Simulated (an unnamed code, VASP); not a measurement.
## GaSb in two plane-wave programs

One calculation is typed for both programs; each brings its own data sets. How far apart do they land? The cell is taken from a series of runs on this material, whose earlier steps may have relaxed, scaled, displaced or heated it; both programs get it as it stands.

Main program and level: unnamed code; plane waves, with VASP 6.6.1 beside it; PBE0 form with 20 % exact exchange.

**1. Set-up**

Symmetry: F-43m, No. 216, cubic system. Conventional cell: a = 6.118 Å, b = 6.118 Å, c = 6.118 Å, α = 90.00°, β = 90.00°, γ = 90.00°. Nearest to Ga lie 4 Sb at 2.65 Å. Sb has 4 Ga at 2.65 Å nearest. Farther neighbours are not listed.

Coordinates:

```xyz
2
Lattice="0.0000 3.0590 3.0590 3.0590 0.0000 3.0590 3.0590 3.0590 0.0000" Properties=species:S:1:pos:R:3 pbc="T T T"
Ga    0.0000    0.0000    0.0000
Sb    1.5295    1.5295    1.5295
```

**2. VASP: G0W0 gap, PBE0 form with 20 % exact exchange**

Quasiparticle shifts depend on high empty states and on the cores, so they are the hardest test of two PAW sets.

Lines of VASP's logs that name or quote its potential files are left out.

The run reads the wave functions of an earlier VASP run, which isn't shown here.

Contents of INCAR:

```
SYSTEM = GaSb
PREC = Accurate
ENCUT = 430
ISMEAR = 0
SIGMA = 0.01
LREAL = .FALSE.
LHFCALC = .TRUE.
AEXX = 0.25
GGA = PE
LASPH = .TRUE.
NBANDS = 256
PRECFOCK = Fast
ALGO = EVGW0
NELMGW = 1
ENCUTGW = 150
NOMEGA = 64
NBANDSGW = 24
LWAVE = .FALSE.
LCHARG = .FALSE.
```

Contents of POSCAR:

```
GaSb
1.0
    0.0000000000      3.0590000000      3.0590000000
    3.0590000000      0.0000000000      3.0590000000
    3.0590000000      3.0590000000      0.0000000000
Ga Sb
1 1
Direct
    0.0000000000      0.0000000000      0.0000000000
    0.2500000000      0.2500000000      0.2500000000
```

Contents of KPOINTS:

```
Automatic mesh
0
Gamma
6 6 6
0 0 0
```

The projector-augmented-wave data sets are Ga_d_GW and Sb_d_GW (PBE family, release 64).

Started as:

```console
> mpirun -np 8 vasp_std
```

Numbers of over 12 decimals in the logs are rounded to 6 here.

The log of the run:

```text
[banner, memory and clock lines left out]
running    8 mpi-ranks, on    1 nodes
 distrk:  each k-point on    8 cores,    1 groups
 distr:  one band on    1 cores,    8 groups

 POSCAR found type information on POSCAR GaSb
 POSCAR found :  2 types and       2 ions
|                                                                             |
|           W    W    AA    RRRRR   N    N  II  N    N   GGGG   !!!           |
|           W    W   A  A   R    R  NN   N  II  NN   N  G    G  !!!           |
|           W    W  A    A  R    R  N N  N  II  N N  N  G       !!!           |
|           W WW W  AAAAAA  RRRRR   N  N N  II  N  N N  G  GGG   !            |
|           WW  WW  A    A  R   R   N   NN  II  N   NN  G    G                |
|           W    W  A    A  R    R  N    N  II  N    N   GGGG   !!!           |
|                                                                             |
|     For optimal performance we recommend to set                             |
|       NCORE = 2 up to number-of-cores-per-socket                            |
|     NCORE specifies how many cores store one orbital (NPAR=cpu/NCORE).      |
|     This setting can greatly improve the performance of VASP for DFT.       |
|     The default, NCORE=1 might be grossly inefficient on modern             |
|     multi-core architectures or massively parallel machines. Do your [...]  |
|     Unfortunately you need to use the default for GW and RPA                |
|     calculations (for HF NCORE is supported but not extensively tested      |
|     yet).                                                                   |
|                                                                             |

|                                                                             |
|           W    W    AA    RRRRR   N    N  II  N    N   GGGG   !!!           |
|           W    W   A  A   R    R  NN   N  II  NN   N  G    G  !!!           |
|           W    W  A    A  R    R  N N  N  II  N N  N  G       !!!           |
|           W WW W  AAAAAA  RRRRR   N  N N  II  N  N N  G  GGG   !            |
|           WW  WW  A    A  R   R   N   NN  II  N   NN  G    G                |
|           W    W  A    A  R    R  N    N  II  N    N   GGGG   !!!           |
|                                                                             |
|     The default for ENCUTGWSOFT is different in this version of VASP.       |
|     please manually set ENCUTGWSOFT =150 in the INCAR file.                 |
|                                                                             |

 LDA part: xc-table for (Slater+PW92), standard interpolation
 found WAVECAR, reading the header
 POSCAR, INCAR and KPOINTS ok, starting setup
 FFT: planning ... GRIDC
 FFT: planning ... GRID_SOFT
 FFT: planning ... GRID
 reading WAVECAR
 the WAVECAR file was read successfully
 initial charge from wavefunction

 The Fermi energy was updated, please check that it is located mid-gap
 values below the HOMO (VB) or above the LUMO (CB) will cause erroneous energies
 E-fermi :   3.8478

 calculate exact exchange contribution
 the WAVEDER file was read successfully
energies w=
    0.000    0.000    0.607    0.000    1.212    0.000    1.815    0.000
    2.414    0.000    3.008    0.000    3.596    0.000    4.177    0.000
    4.751    0.000    5.317    0.000    5.876    0.000    6.427    0.000
    6.970    0.000    7.506    0.000    8.036    0.000    8.559    0.000
    9.077    0.000    9.590    0.000   10.099    0.000   10.605    0.000
   11.109    0.000   11.612    0.000   12.115    0.000   12.620    0.000
   13.127    0.000   13.637    0.000   14.153    0.000   14.676    0.000
   15.206    0.000   15.747    0.000   16.299    0.000   16.865    0.000
   17.446    0.000   18.046    0.000   18.667    0.000   19.311    0.000
   19.983    0.000   20.686    0.000   21.424    0.000   22.203    0.000
   23.027    0.000   23.904    0.000   24.841    0.000   25.848    0.000
   26.935    0.000   28.115    0.000   29.403    0.000   30.819    0.000
   32.385    0.000   34.131    0.000   36.093    0.000   38.315    0.000
   40.860    0.000   43.804    0.000   47.252    0.000   51.349    0.000
   56.299    0.000   62.399    0.000   70.099    0.000   80.116    0.000
   93.666    0.000  112.989    0.000  142.719    0.000  194.236    0.000
 responsefunction array rank=     264
 LDA part: xc-table for (Slater+PW92), standard interpolation

 allocating   8 responsefunctions rank=   264
 shmem allocating  64 responsefunctions rank=   264
 response function shared by NCSHMEM nodes    1
 Doing            8  frequencies on each core in blocks of           64
NQ=   1    0.0000    0.0000    0.0000,
|.........|.........|.........|.........|.........|.........|.........|.........
 performed       1660000 updates of chi_q(r,r)
 total number of BLAS operations        890.96 Gflops
NQ=   2    0.1667    0.0000    0.0000,
|.........|.........|.........|.........|.........|.........|.........|.........
 performed       4155000 updates of chi_q(r,r)
 total number of BLAS operations       2021.94 Gflops
NQ=   3    0.3333    0.0000    0.0000,
|.........|.........|.........|.........|.........|.........|.........|.........
 performed       6650000 updates of chi_q(r,r)
 total number of BLAS operations       3096.61 Gflops
NQ=   4    0.5000    0.0000    0.0000,
|.........|.........|.........|.........|.........|.........|.........|.........
 performed       8850000 updates of chi_q(r,r)
 total number of BLAS operations       4127.76 Gflops
NQ=   5    0.1667    0.1667    0.0000,
|.........|.........|.........|.........|.........|.........|.........|.........
 performed      11345000 updates of chi_q(r,r)
 total number of BLAS operations       5297.07 Gflops
NQ=   6    0.3333    0.1667    0.0000,
|.........|.........|.........|.........|.........|.........|.........|.........
 performed      14897000 updates of chi_q(r,r)
 total number of BLAS operations       6893.43 Gflops
NQ=   7    0.5000    0.1667    0.0000,
|.........|.........|.........|.........|.........|.........|.........|.........
 performed      18449000 updates of chi_q(r,r)
 total number of BLAS operations       8544.13 Gflops
NQ=   8   -0.3333    0.1667    0.0000,
|.........|.........|.........|.........|.........|.........|.........|.........
 performed      22001000 updates of chi_q(r,r)
 total number of BLAS operations      10236.18 Gflops
NQ=   9   -0.1667    0.1667    0.0000,
|.........|.........|.........|.........|.........|.........|.........|.........
 performed      25160000 updates of chi_q(r,r)
 total number of BLAS operations      11643.89 Gflops
NQ=  10    0.3333    0.3333    0.0000,
|.........|.........|.........|.........|.........|.........|.........|.........
 performed      27655000 updates of chi_q(r,r)
 total number of BLAS operations      12774.87 Gflops
NQ=  11    0.5000    0.3333    0.0000,
|.........|.........|.........|.........|.........|.........|.........|.........
 performed      31207000 updates of chi_q(r,r)
 total number of BLAS operations      14344.40 Gflops
NQ=  12   -0.3333    0.3333    0.0000,
|.........|.........|.........|.........|.........|.........|.........|.........
 performed      34366000 updates of chi_q(r,r)
 total number of BLAS operations      15752.11 Gflops
NQ=  13    0.5000    0.5000    0.0000,
|.........|.........|.........|.........|.........|.........|.........|.........
 performed      36394000 updates of chi_q(r,r)
 total number of BLAS operations      16610.72 Gflops
NQ=  14    0.5000    0.3333    0.1667,
|.........|.........|.........|.........|.........|.........|.........|.........
 performed      40315000 updates of chi_q(r,r)
 total number of BLAS operations      18372.73 Gflops
NQ=  15   -0.3333    0.3333    0.1667,
|.........|.........|.........|.........|.........|.........|.........|.........
 performed      44039000 updates of chi_q(r,r)
 total number of BLAS operations      20060.54 Gflops
NQ=  16   -0.3333    0.5000    0.1667,
|.........|.........|.........|.........|.........|.........|.........|.........
 performed      47210000 updates of chi_q(r,r)
 total number of BLAS operations      21497.78 Gflops
 resolving degeneracies of screened two electron integrals

 calculate QP shifts <psi_nk| G(iteration)W_0 |psi_nk>: iteration 1
 entering main loop
```

Parts of OUTCAR (step 2):

```text
ion  position               nearest neighbor table
   1  0.000  0.000  0.000-   2 2.65   2 2.65   2 2.65   2 2.65
   2  0.250  0.250  0.250-   1 2.65   1 2.65   1 2.65   1 2.65

  LATTYP: Found a face centered cubic cell.
 ALAT       =     6.1180000000

 Subroutine GETGRP returns: Found 24 space group operations
 (whereof 24 operations were pure point group operations)

The static configuration has the point symmetry T_d .

 Found     16 irreducible k-points:

   k-points           NKPTS =     16   k-points in BZ     NKDIM =    216   number of bands    NBANDS=    256

   dimension x,y,z NGX =    30 NGY =   30 NGZ =   30
   dimension x,y,z NGXF=    60 NGYF=   60 NGZF=   60

   ENCUT  =  430.0 eV  31.60 Ry    5.62 a.u.   7.31  7.31  7.31*2*pi/ulx,y,z

   NELECT =      28.0000    total number of electrons

  energy-cutoff  :      430.00
  volume of cell :       57.25
      direct lattice vectors                 reciprocal lattice vectors
     0.000000000  3.059000000  3.059000000    -0.163452109  0.163452109  0.163452109
     3.059000000  0.000000000  3.059000000     0.163452109 -0.163452109  0.163452109
     3.059000000  3.059000000  0.000000000     0.163452109  0.163452109 -0.163452109

 k-points in reciprocal lattice and weights: Automatic mesh
   0.00000000  0.00000000  0.00000000       0.005
   0.16666667  0.00000000  0.00000000       0.037
   0.33333333  0.00000000  0.00000000       0.037
   0.50000000  0.00000000  0.00000000       0.019
   0.16666667  0.16666667  0.00000000       0.028
   0.33333333  0.16666667  0.00000000       0.111
   0.50000000  0.16666667  0.00000000       0.111
  -0.33333333  0.16666667  0.00000000       0.111
  -0.16666667  0.16666667  0.00000000       0.056
[...]
-0.33333333  0.33333333  0.16666667       0.111
  -0.33333333  0.50000000  0.16666667       0.056

 E-fermi :   3.8478

 QP shifts <psi_nk| G(iteration)W_0 |psi_nk>: iteration 1
 for sc-GW calculations column KS-energies equals QP-energies in previous step
 and V_xc(KS)=  KS-energies - (<T + V_ion + V_H > + <T+V_H+V_ion>^1  + <V_x>^1)
 k-point   1 :       0.0000    0.0000    0.0000
  band No.  KS-energies  QP-energies   sigma(KS)   V_xc(KS)     V^pw_x(r,r')   Z            occupation Imag(sigma)
    ...
     11      -9.5918      -9.0193     -12.0888     -12.9207     -17.2445       0.6881       2.0000       0.7825
     12       3.1382       3.0954     -12.3041     -12.2505     -12.8098       0.7978       2.0000       0.0656
     13       3.1382       3.0954     -12.3041     -12.2505     -12.8098       0.7978       2.0000       0.0656
     14       3.1382       3.0954     -12.3041     -12.2505     -12.8098       0.7978       2.0000       0.0656
     15       4.5574       4.3882     -11.5297     -11.3184      -7.8629       0.8010       0.0000      -0.0649
     16       7.2293       6.8451      -9.6258      -9.1384      -5.7423       0.7884       0.0000      -0.1090
     17       7.2293       6.8451      -9.6258      -9.1384      -5.7423       0.7884       0.0000      -0.1090
     18       7.2293       6.8451      -9.6258      -9.1384      -5.7423       0.7884       0.0000      -0.1090
    ...

 k-point   2 :       0.1667    0.0000    0.0000
  band No.  KS-energies  QP-energies   sigma(KS)   V_xc(KS)     V^pw_x(r,r')   Z            occupation Imag(sigma)
    ...
     11      -9.2797      -8.7186     -12.1601     -12.9684     -17.2034       0.6941       2.0000       0.7659
     12       0.3156       0.4028     -11.9534     -12.0655     -13.0712       0.7776       2.0000       0.1070
     13       2.7078       2.6718     -12.0889     -12.0437     -12.6870       0.7964       2.0000       0.0684
     14       2.7078       2.6718     -12.0889     -12.0437     -12.6870       0.7964       2.0000       0.0684
     15       5.4419       5.1741     -10.5560     -10.2202      -6.9249       0.7974       0.0000      -0.0793
     16       7.8160       7.4152      -9.7827      -9.2717      -5.7464       0.7842       0.0000      -0.1189
     17       7.8160       7.4152      -9.7827      -9.2717      -5.7464       0.7842       0.0000      -0.1189
     18       8.4962       8.0736     -10.1314      -9.5919      -5.9000       0.7834       0.0000      -0.1301
    ...

 k-point   3 :       0.3333    0.0000    0.0000
  band No.  KS-energies  QP-energies   sigma(KS)   V_xc(KS)     V^pw_x(r,r')   Z            occupation Imag(sigma)
    ...
     11      -8.4415      -7.9135     -12.4067     -13.1527     -17.1372       0.7077       2.0000       0.7055
     12      -2.5470      -2.3183     -11.5791     -11.8857     -14.0000       0.7458       2.0000       0.2333
     13       2.0998       2.0764     -11.9290     -11.8994     -12.7303       0.7908       2.0000       0.0757
     14       2.0998       2.0764     -11.9290     -11.8994     -12.7303       0.7908       2.0000       0.0757
     15       4.9820       4.6968     -10.1383      -9.7821      -6.6099       0.8007       0.0000      -0.0782
     16       8.2908       7.8643      -9.4768      -8.9319      -5.3214       0.7828       0.0000      -0.1293
     17       8.2908       7.8643      -9.4768      -8.9319      -5.3214       0.7828       0.0000      -0.1293
     18      11.1476      10.5352      -8.7754      -7.9813      -3.8309       0.7713       0.0000      -0.2329
    ...

 k-point   4 :       0.5000    0.0000    0.0000
  band No.  KS-energies  QP-energies   sigma(KS)   V_xc(KS)     V^pw_x(r,r')   Z            occupation Imag(sigma)
    ...
     11      -7.7744      -7.2757     -12.7362     -13.4313     -17.2012       0.7174       2.0000       0.6442
     12      -3.9120      -3.6052     -11.1941     -11.6121     -14.2288       0.7342       2.0000       0.3387
     13       1.8638       1.8451     -11.8923     -11.8686     -12.7794       0.7886       2.0000       0.0789
     14       1.8638       1.8451     -11.8923     -11.8686     -12.7794       0.7886       2.0000       0.0789
     15       4.7746       4.4885     -10.1139      -9.7574      -6.6341       0.8025       0.0000      -0.0766
     16       8.2548       7.8217      -9.2375      -8.6856      -5.1168       0.7848       0.0000      -0.1281
     17       8.2548       7.8217      -9.2375      -8.6856      -5.1168       0.7848       0.0000      -0.1281
     18      11.0235      10.3360      -6.9863      -6.1057      -2.2302       0.7809       0.0000      -0.2120
    ...

[... 4 further parts left out ...]
```

**Correction: the share of exact exchange, and the frequency grid**

The two programs did not start from the same functional. The comparison was meant to have 20 % exact exchange, as the headings say and as the unnamed code was given, but the INCAR of VASP's run of step 2 has AEXX = 0.25. That is a valid input, so VASP had no reason to object, and the first comparison says nothing about the programs. The ground state, the empty bands and the GW step all have to be run again with the right share.

The frequency grid is coarse too. NOMEGA = 64 has to cover frequencies up to 194 eV, and near 10 eV its points are 0.51 eV apart. Unless CSHIFT is set, fewer frequencies also mean a wider broadening of the response, and a wide broadening shifts the quasiparticle levels.

The cure is more frequencies, with the end of the grid's dense part (OMEGAMAX) set by hand. CSHIFT is fixed as well, or the broadening would change with every grid. After a fresh ground state and empty bands, the GW step runs with these changes:

```diff
-AEXX = 0.25
+AEXX = 0.2
-NOMEGA = 64
+NOMEGA = 384
+MAXMEM = 1400
+OMEGAMAX = 30
+CSHIFT = 0.2
```

MAXMEM only caps each rank's memory. Started by `mpirun -np 32 vasp_std`, it gives these band edges in OUTCAR:

```text
 k-point   1 :       0.0000    0.0000    0.0000
  band No.  KS-energies  QP-energies   sigma(KS)   V_xc(KS)     V^pw_x(r,r')   Z            occupation Imag(sigma)
    ...
     14       3.2744       3.1383     -12.2960     -12.1232     -12.7914       0.7877       2.0000       0.0011
     15       4.3979       4.3013     -11.6209     -11.4988      -7.9507       0.7905       0.0000      -0.0615
```

All runs of the test:

| run | NOMEGA | OMEGAMAX (eV) | CSHIFT (eV) | spacing near 10 eV (eV) | gap (eV) |
| --- | --- | --- | --- | --- | --- |
| first run | 64 | default | default | 0.51 | 1.293 |
| with AEXX mended | 64 | default | default | 0.41 | 1.187 |
| test | 192 | 30 | 0.4 | 0.30 | 1.177 |
| test | 192 | 30 | 0.2 | 0.30 | 1.163 |
| rerun | 384 | 30 | 0.2 | 0.15 | 1.163 |

Doubling the grid from 192 to 384 points moves the gap by under 1 meV. Halving the broadening from 0.4 to 0.2 eV moves it by 14 meV. That leaves about 0.02 eV of doubt from the frequency integration. The first run was on 8 MPI ranks of Intel Xeon Platinum 8259CL at 2.50GHz (Skylake/Cascade Lake), shared host. The new runs used another build of VASP 6.6.1, on 32 MPI ranks of AMD EPYC (Zen 3) in a virtual machine, shared host.

The quasiparticle gap on this mesh is 1.16 eV, not 1.29 eV: the first set-up put it 0.13 eV (11 %) too high. Convergence in the bands, the response cutoff and the k mesh is a separate matter, which this test doesn't settle.

(Part 1 of 2 ends here.)

[Lines on the potential files, build, host, timing and source positions are cut from VASP's logs without a mark.]

[Logs are printed without paths, hosts, clocks, repeated set-up lines and the standing remarks that a program may print on its own settings, such as how far it seeks lower states.]

[Hosts, paths, dates, database ids (printed as entryN), source tags and the programs' standing remarks are cut or masked in the printed files.]

[VASP runs that did not converge can be left out without a line of their own.]
